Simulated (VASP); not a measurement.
# TlBr (Pm-3m) in VASP: G0W0 quasiparticle levels with PBE

Aim: the G0W0 quasiparticle levels of TlBr with PBE.

Program: VASP 6.6.1. These are calculated values, not measurements. Logs are shortened: lines on timing, memory, paths and dates and some standing lists are left out, and cuts for length are marked.

### Step 1. The cell of the first run

It takes space group Pm-3m (No. 221, cubic). Conventional cell: a = 3.995 Å, b = 3.995 Å, c = 3.995 Å, α = 90.00°, β = 90.00°, γ = 90.00°. Within 4.5 Å of Tl (site symmetry m-3m) lie 8 Br at 3.46 Å and 6 Tl at 3.99 Å. Within 4.5 Å of Br (site symmetry m-3m) lie 8 Tl at 3.46 Å and 6 Br at 3.99 Å.

### Step 2. G0W0 quasiparticle levels, PBE

POSCAR reads:

```
TlBr
1.0
    3.9949064284      0.0000000000      0.0000000000
    0.0000000000      3.9949064284      0.0000000000
    0.0000000000      0.0000000000      3.9949064284
Tl Br
1 1
Direct
    0.0000000000      0.0000000000      0.0000000000
    0.5000000000      0.5000000000      0.5000000000
```

INCAR.step1 reads:

```
PREC = Accurate ; ENCUT = 500
EDIFF = 1E-8 ; ISMEAR = 0
SIGMA = 0.01 ; LREAL = False
LASPH = True ; NELM = 80
ALGO = Normal ; LWAVE = True
LCHARG = False ; GGA = PE
```

INCAR.step2 reads:

```
PREC = Accurate ; ENCUT = 500
EDIFF = 1E-8 ; ISMEAR = 0
SIGMA = 0.01 ; LREAL = False
LASPH = True ; NELM = 1
ALGO = Exact ; LWAVE = True
LCHARG = False ; GGA = PE
NBANDS = 276 ; LOPTICS = True
ISTART = 1
```

INCAR.step3 reads:

```
PREC = Accurate ; ENCUT = 500
EDIFF = 1E-8 ; ISMEAR = 0
SIGMA = 0.01 ; LREAL = False
LASPH = True ; ALGO = EVGW0
LWAVE = False ; LCHARG = False
GGA = PE ; NELMGW = 1
NBANDS = 276 ; ENCUTGW = 150.0
NOMEGA = 48 ; PRECFOCK = Fast
ISTART = 1 ; NBANDSGW = 19
```

KPOINTS reads:

```
Automatic mesh
0
Gamma
  4 4 4
```

Potentials or basis: VASP PAW PBE potentials, release 64 (Tl_d_GW, Br_GW).

Launch:

```console
> cat potpaw_PBE.64/Tl_d_GW/POTCAR potpaw_PBE.64/Br_GW/POTCAR > POTCAR
> cp INCAR.step1 INCAR
> mpirun -np 1 vasp_std > vasp.out
> cp INCAR.step2 INCAR
> mpirun -np 1 vasp_std > vasp.out
> cp INCAR.step3 INCAR
> mpirun -np 1 vasp_std > vasp.out
```

OUTCAR:

```text
PREC = Accurate
   ENCUT = 500
   EDIFF = 1E-8
   ISMEAR = 0
   LREAL = False
   LASPH = True
   GGA = PE
   NELMGW = 1
   ENCUTGW = 150.0
   PRECFOCK = Fast
   ISTART = 1

 ion  position               nearest neighbor table
   1  0.000  0.000  0.000-
   2  0.500  0.500  0.500-

  LATTYP: Found a simple cubic cell.
 ALAT       =     3.9949064284

  Lattice vectors:

 A1 = (   3.9949064284,   0.0000000000,   0.0000000000)
 A2 = (   0.0000000000,   3.9949064284,   0.0000000000)
 A3 = (   0.0000000000,   0.0000000000,   3.9949064284)

Analysis of symmetry for initial positions (statically):
=====================================================================
 Subroutine PRICEL returns:
 Original cell was already a primitive cell.

 Routine SETGRP: Setting up the symmetry group for a
 simple cubic supercell.

 Subroutine GETGRP returns: Found 48 space group operations
 (whereof 48 operations were pure point group operations)
 out of a pool of 48 trial point group operations.

The static configuration has the point symmetry O_h .

Analysis of symmetry for dynamics (positions and initial velocities):
=====================================================================
 Subroutine PRICEL returns:
 Original cell was already a primitive cell.

 Routine SETGRP: Setting up the symmetry group for a
 simple cubic supercell.

 Subroutine GETGRP returns: Found 48 space group operations
 (whereof 48 operations were pure point group operations)
 out of a pool of 48 trial point group operations.

The dynamic configuration has the point symmetry O_h .

 Subroutine INISYM returns: Found 48 space group operations
 (whereof 48 operations are pure point group operations),
 and found     1 'primitive' translations

----------------------------------------------------------------------------------------

                                     Primitive cell

  volume of cell :      63.7558

  direct lattice vectors                    reciprocal lattice vectors
     3.994906428  0.000000000  0.000000000     0.250318754  0.000000000  0.000000000
     0.000000000  3.994906428  0.000000000     0.000000000  0.250318754  0.000000000
     0.000000000  0.000000000  3.994906428     0.000000000  0.000000000  0.250318754

  length of vectors
     3.994906428  3.994906428  3.994906428     0.250318754  0.250318754  0.250318754

  position of ions in fractional coordinates (direct lattice)
     0.000000000  0.000000000  0.000000000
     0.500000000  0.500000000  0.500000000

  ion indices of the primitive-cell ions
   primitive index   ion index
                 1           1
                 2           2

----------------------------------------------------------------------------------------

 KPOINTS: Automatic mesh

Automatic generation of k-mesh.
 Grid dimensions read from file:
 generate k-points for:    4    4    4

 Generating k-lattice:

  Cartesian coordinates                     Fractional coordinates (reciprocal lattice)
     0.062579689  0.000000000  0.000000000     0.250000000  0.000000000  0.000000000
     0.000000000  0.062579689  0.000000000     0.000000000  0.250000000  0.000000000
     0.000000000  0.000000000  0.062579689     0.000000000  0.000000000  0.250000000

  Length of vectors
     0.062579689  0.062579689  0.062579689

  Shift w.r.t. Gamma in fractional coordinates (k-lattice)
     0.000000000  0.000000000  0.000000000

 Subroutine IBZKPT returns following result:
 ===========================================

 Found     10 irreducible k-points:

 Following reciprocal coordinates:
            Coordinates               Weight
  0.000000  0.000000  0.000000      1.000000
  0.250000  0.000000  0.000000      6.000000
  0.500000  0.000000  0.000000      3.000000
  0.250000  0.250000  0.000000     12.000000
  0.500000  0.250000  0.000000     12.000000
  0.500000  0.500000  0.000000      3.000000
  0.250000  0.250000  0.250000      8.000000
  0.500000  0.250000  0.250000     12.000000
  0.500000  0.500000  0.250000      6.000000
  0.500000  0.500000  0.500000      1.000000
   k-points           NKPTS =     10   k-points in BZ     NKDIM =     64   number of bands    NBANDS=    276
   number of dos      NEDOS =    301   number of ions     NIONS =      2
   total plane-waves  NPLWV =  27000
   dimension x,y,z NGX =    30 NGY =   30 NGZ =   30
   dimension x,y,z NGXF=    60 NGYF=   60 NGZF=   60
   ions per type =               1   1
   NGX,Y,Z   is equivalent  to a cutoff of  12.48, 12.48, 12.48 a.u.
   NGXF,Y,Z  is equivalent  to a cutoff of  24.97, 24.97, 24.97 a.u.
 SYSTEM =  unknown system
   PREC   = accura    normal or accurate (medium, high low for compatibility)
   ISTART =      1    job   : 0-new  1-cont  2-samecut
   ICHARG =      0    charge: 1-file 2-atom 10-const
   ISPIN  =      1    spin polarized calculation?
   LNONCOLLINEAR =      F non collinear calculations
   LSORBIT =      F    spin-orbit coupling
   LASPH  =      T    aspherical Exc in radial PAW
   ENCUT  =  500.0 eV  36.75 Ry    6.06 a.u.   7.28  7.28  7.28*2*pi/ulx,y,z
   NELM   =     60;   NELMIN=  2; NELMDL=  0     # of ELM steps
   EDIFF  = 0.1E-07   stopping-criterion for ELM
   LREAL  =      F    real-space projection
   EDIFFG = 0.1E-06   stopping-criterion for IOM
   NSW    =      0    number of steps for IOM
   IBRION =     -1    ionic relax: 0-MD 1-quasi-New 2-CG
   NFREE  =      0    steps in history (QN), initial steepest desc. (CG)
   ISIF   =      0    stress and relaxation
   ISYM   =      3    0-nonsym 1-usesym 2-fastsym
   POTIM  = 0.5000    time-step for ionic-motion
   TEBEG  =    0.0;   TEEND  =   0.0 temperature during run
   PSTRESS=    0.0 pullay stress
   NELECT =      22.0000    total number of electrons
   NUPDOWN=      -1.0000    fix difference up-down
   EMIN   =  10.00;   EMAX   =-10.00  energy-range for DOS
   EFERMI =   0.00;   METHOD = LEGACY
   ISMEAR =     0;   SIGMA  =   0.01  broadening in eV -4-tet -1-fermi 0-gaus
   EFERMI_NEDOS =   21; number of points for ismear=-14 and -15
   IALGO  =     38    algorithm
   IMIX   =      4    mixing-type and parameters
     AMIX     =   0.40;   BMIX     =  1.00
     AMIX_MAG =   1.60;   BMIX_MAG =  1.00
  volume/ion in A,a.u.               =      31.88       215.12
  Fermi-wavevector in a.u.,A,eV,Ry     =   1.148266  2.169908 17.939478  1.318514
  Thomas-Fermi vector in A             =   2.284942
   LORBIT       =      0    0 simple, 1 ext, 2 COOP (PROOUT), +10 PAW based schemes
   GGA     = PE    functional components
   LHFCALC =     T    Hartree Fock is set to
   PRECFOCK=fast      Normal, Fast or Accurate (Low or Medium for compatibility)
   ENCUT4O =  -1.0   cutoff for four orbital integrals eV
   NKREDX  =     1    reduce k-point grid by
   NKREDY  =     1    reduce k-point grid by
   NKREDZ  =     1    reduce k-point grid by
   AEXX    =    1.0000 exact exchange contribution
   HFSCREEN=    0.0000 screening length (either q_TF or 0.3 A-1)
   HFSCREENC=   0.0000 screening length for correlation (either q_TF or 0.3 A-1)
   ENCUTFOCK=  -1.0 apply spherical cutoff to Coloumb kernel
   IVDW    =     0    specifies the selected vdW correction
   LEPSILON=     F    determine dielectric tensor
   LRPA    =     F    only Hartree local field effects (RPA)
   LRPAFORCE           =     F    calculate RPA forces
   ENCUTGW             = 150.0    cutoff for response function in eV
   ENCUTGWSOFT         = 120.0    soft cutoff for Coulomb kernel in GW response function in eV
   ENCUTLF             =  -1.0    cutoff for local field effects
   NELMGW              =     1    number of iterations in solving QP/BSE equation
   NELMHF              =     1    number of iterations in the inner HF iteration
   NKREDLFX            =     1    NKREDLFY  =   1   NKREDLFZ  =   1
 non-spin polarized calculation
 Gauss-broadening in eV      SIGMA  =   0.01
  energy-cutoff  :      500.00
  volume of cell :       63.76
 maximum number of plane-waves:      1647
 NGX is ok and might be reduce to    30
  NGX = 16; NGY = 16; NGZ = 16
   NGX = 15   NGY = 15   NGZ = 15
 maximum number of plane-waves:       280

 QP shifts <psi_nk| G(iteration)W_0 |psi_nk>: iteration 1
 for sc-GW calculations column KS-energies equals QP-energies in previous step
 and V_xc(KS)=  KS-energies - (<T + V_ion + V_H > + <T+V_H+V_ion>^1  + <V_x>^1)

 k-point   1 :       0.0000    0.0000    0.0000
  band No.  KS-energies  QP-energies   sigma(KS)   V_xc(KS)     V^pw_x(r,r')   Z            occupation Imag(sigma)

      1    -124.6056    -137.3173     -27.8657     -11.8249     -34.7075       0.7925       2.0000       1.4519
      2     -12.8877     -14.6756     -15.9818     -13.6583     -21.8970       0.7695       2.0000       2.3917
      3      -9.3200     -12.6121     -20.2533     -16.1980     -23.6837       0.8118       2.0000       0.8261
      4      -9.3200     -12.6121     -20.2533     -16.1980     -23.6837       0.8118       2.0000       0.8261
      5      -9.1489     -12.4540     -20.4851     -16.4235     -23.9403       0.8138       2.0000       0.8187
      6      -9.1489     -12.4540     -20.4851     -16.4235     -23.9403       0.8138       2.0000       0.8187
[... 11 lines left out ...]
     18      14.1906      15.2038      -8.5790      -9.7677      -4.2588       0.8524       0.0000      -0.9096
     19      14.1906      15.2038      -8.5790      -9.7677      -4.2588       0.8524       0.0000      -0.9096

 k-point   2 :       0.2500    0.0000    0.0000
  band No.  KS-energies  QP-energies   sigma(KS)   V_xc(KS)     V^pw_x(r,r')   Z            occupation Imag(sigma)

      1    -124.6055    -137.3827     -27.8658     -11.8241     -34.7074       0.7965       2.0000       1.4518
      2     -12.7771     -14.5353     -16.0741     -13.7842     -21.9754       0.7678       2.0000       2.3631
      3      -9.3150     -12.6081     -20.2642     -16.2081     -23.6941       0.8119       2.0000       0.8252
      4      -9.2568     -12.5505     -20.3173     -16.2642     -23.7451       0.8126       2.0000       0.8219
      5      -9.1779     -12.4812     -20.4394     -16.3774     -23.8987       0.8132       2.0000       0.8252
      6      -9.1779     -12.4812     -20.4394     -16.3774     -23.8987       0.8132       2.0000       0.8252
[... 11 lines left out ...]
     18      13.9601      14.9196      -7.8789      -8.9990      -3.5317       0.8567       0.0000      -0.9521
     19      13.9601      14.9196      -7.8789      -8.9990      -3.5317       0.8567       0.0000      -0.9521

 k-point   3 :       0.5000    0.0000    0.0000
  band No.  KS-energies  QP-energies   sigma(KS)   V_xc(KS)     V^pw_x(r,r')   Z            occupation Imag(sigma)

      1    -124.6056    -137.3502     -27.8658     -11.8246     -34.7073       0.7945       2.0000       1.4518
      2     -12.6593     -14.3831     -16.1806     -13.9286     -22.0669       0.7655       2.0000       2.3326
      3      -9.3101     -12.6039     -20.2752     -16.2182     -23.7047       0.8119       2.0000       0.8243
      4      -9.2066     -12.5070     -20.3948     -16.3328     -23.8583       0.8125       2.0000       0.8323
      5      -9.2066     -12.5070     -20.3948     -16.3328     -23.8583       0.8125       2.0000       0.8323
      6      -9.1967     -12.4923     -20.3630     -16.3136     -23.7884       0.8138       2.0000       0.8207
[... 11 lines left out ...]
     18      14.2969      15.3431      -8.4365      -9.6706      -4.1076       0.8477       0.0000      -0.8555
     19      15.2783      16.4444      -8.3492      -9.7086      -3.9297       0.8578       0.0000      -0.9805

 k-point   4 :       0.2500    0.2500    0.0000
  band No.  KS-energies  QP-energies   sigma(KS)   V_xc(KS)     V^pw_x(r,r')   Z            occupation Imag(sigma)
[... 110 lines left out ...]
     18      15.1369      15.9391      -6.9141      -7.8433      -2.4965       0.8634       0.0000      -1.0413
     19      15.7261      16.7907      -7.8319      -9.0643      -3.2491       0.8638       0.0000      -1.1197

 k-point   9 :       0.5000    0.5000    0.2500
  band No.  KS-energies  QP-energies   sigma(KS)   V_xc(KS)     V^pw_x(r,r')   Z            occupation Imag(sigma)

      1    -124.6055    -137.3904     -27.8658     -11.8240     -34.7071       0.7970       2.0000       1.4516
      2     -12.4615     -14.1535     -16.3609     -14.1402     -22.1858       0.7619       2.0000       2.2656
      3      -9.2346     -12.5330     -20.3393     -16.2792     -23.8040       0.8124       2.0000       0.8377
      4      -9.2346     -12.5330     -20.3393     -16.2792     -23.8040       0.8124       2.0000       0.8377
      5      -9.2121     -12.4857     -20.3292     -16.2978     -23.7999       0.8120       2.0000       0.8418
      6      -9.1732     -12.4691     -20.4366     -16.3851     -23.8594       0.8135       2.0000       0.8112
[... 11 lines left out ...]
     18      15.3055      16.6648      -8.7074     -10.2758      -4.2063       0.8666       0.0000      -1.0794
     19      16.5783      17.5350      -7.2945      -8.4093      -2.7389       0.8582       0.0000      -1.0752

 k-point  10 :       0.5000    0.5000    0.5000
  band No.  KS-energies  QP-energies   sigma(KS)   V_xc(KS)     V^pw_x(r,r')   Z            occupation Imag(sigma)

      1    -124.6057    -137.3114     -27.8656     -11.8252     -34.7070       0.7921       2.0000       1.4516
      2     -12.3680     -14.0259     -16.4025     -14.2223     -22.2186       0.7604       2.0000       2.2526
      3      -9.2774     -12.5778     -20.2620     -16.2013     -23.7350       0.8128       2.0000       0.8521
      4      -9.2774     -12.5778     -20.2620     -16.2013     -23.7350       0.8128       2.0000       0.8521
      5      -9.2774     -12.5778     -20.2620     -16.2013     -23.7350       0.8128       2.0000       0.8521
      6      -9.0971     -12.3946     -20.5434     -16.4928     -23.9642       0.8141       2.0000       0.8045
[... 11 lines left out ...]
     18      16.8856      18.1799      -7.6834      -9.1904      -3.1157       0.8589       0.0000      -1.0018
     19      17.4978      18.8536      -9.0370     -10.6164      -4.3745       0.8584       0.0000      -1.1382
```

Wall time 24 min (1 thread of AMD EPYC 7R13, shared host); peak memory 0.89 GiB.

Results:

```yaml
Band_gap_on_the_k_mesh_mean-field_level: 1.88 eV, direct
Quasiparticle_gap: 3.62 eV
Least_direct_quasiparticle_gap: 3.62 eV
```

Mean-field levels at points of the mesh, in eV from the valence-band top:
```
           k point  band 8  band 9  band 10  band 11  band 12  band 13  band 14  band 15
(0.00, 0.00, 0.00)   -4.63   -1.25    -1.25    -1.25     7.04     7.04     7.18     7.18
(0.50, 0.00, 0.00)   -5.47   -0.76    -0.76     0.00     1.88     5.76     5.76     8.05
(0.50, 0.50, 0.00)   -3.74   -2.85    -2.85    -0.68     4.86     4.86     7.34     7.69
(0.50, 0.50, 0.50)   -2.77   -1.86    -1.86    -1.86     2.19     2.19     2.19    12.74
```

Caveat: screening cutoff and mesh are small and nothing is extrapolated, so the quasiparticle values aren't converged; spin-orbit coupling is left out, which moves the levels of the heavy elements. A k mesh can miss the band edges.

Checking the settings:

There is a warning in the output of the VASP run above:

```
Automatic setting of frequency mesh for GW failed. Frequency mesh
properly not suitable for determining QP energies. Consider
increasing number of kpoints.
```

The frequency grid, with NOMEGA = 48 and OMEGAMAX left to VASP, is too coarse for a Kohn–Sham gap of 1.88 eV. The warning speaks of k-points, but it appears when OMEGAMAX/NOMEGA is more than about half the Kohn–Sham gap, and a denser frequency grid ends it on the same k mesh.

So the calculation was run again with these lines in the INCAR, and nothing else changed:

```
NOMEGA = 96
OMEGAMAX = 30
```

The warning no longer appears. A third run, with NOMEGA = 192, tests whether that is enough.

|  | first run | second run | third run |
| --- | --- | --- | --- |
| quasiparticle gap (eV) | 3.62 | 2.97 | 2.96 |

The coarse grid made the gap 0.65 eV wider than the second run's. Refining further moves it by only 0.01 eV, so about 2.96 eV is the value to keep from these settings. The k mesh, the bands and the response cutoff are unchanged, so this says nothing about their convergence.

All runs used VASP 6.6.1, the later ones in a build with local bug fixes that don't change this comparison. The second took 23 min on one core of an Intel Xeon Platinum 8375C, on a shared host.
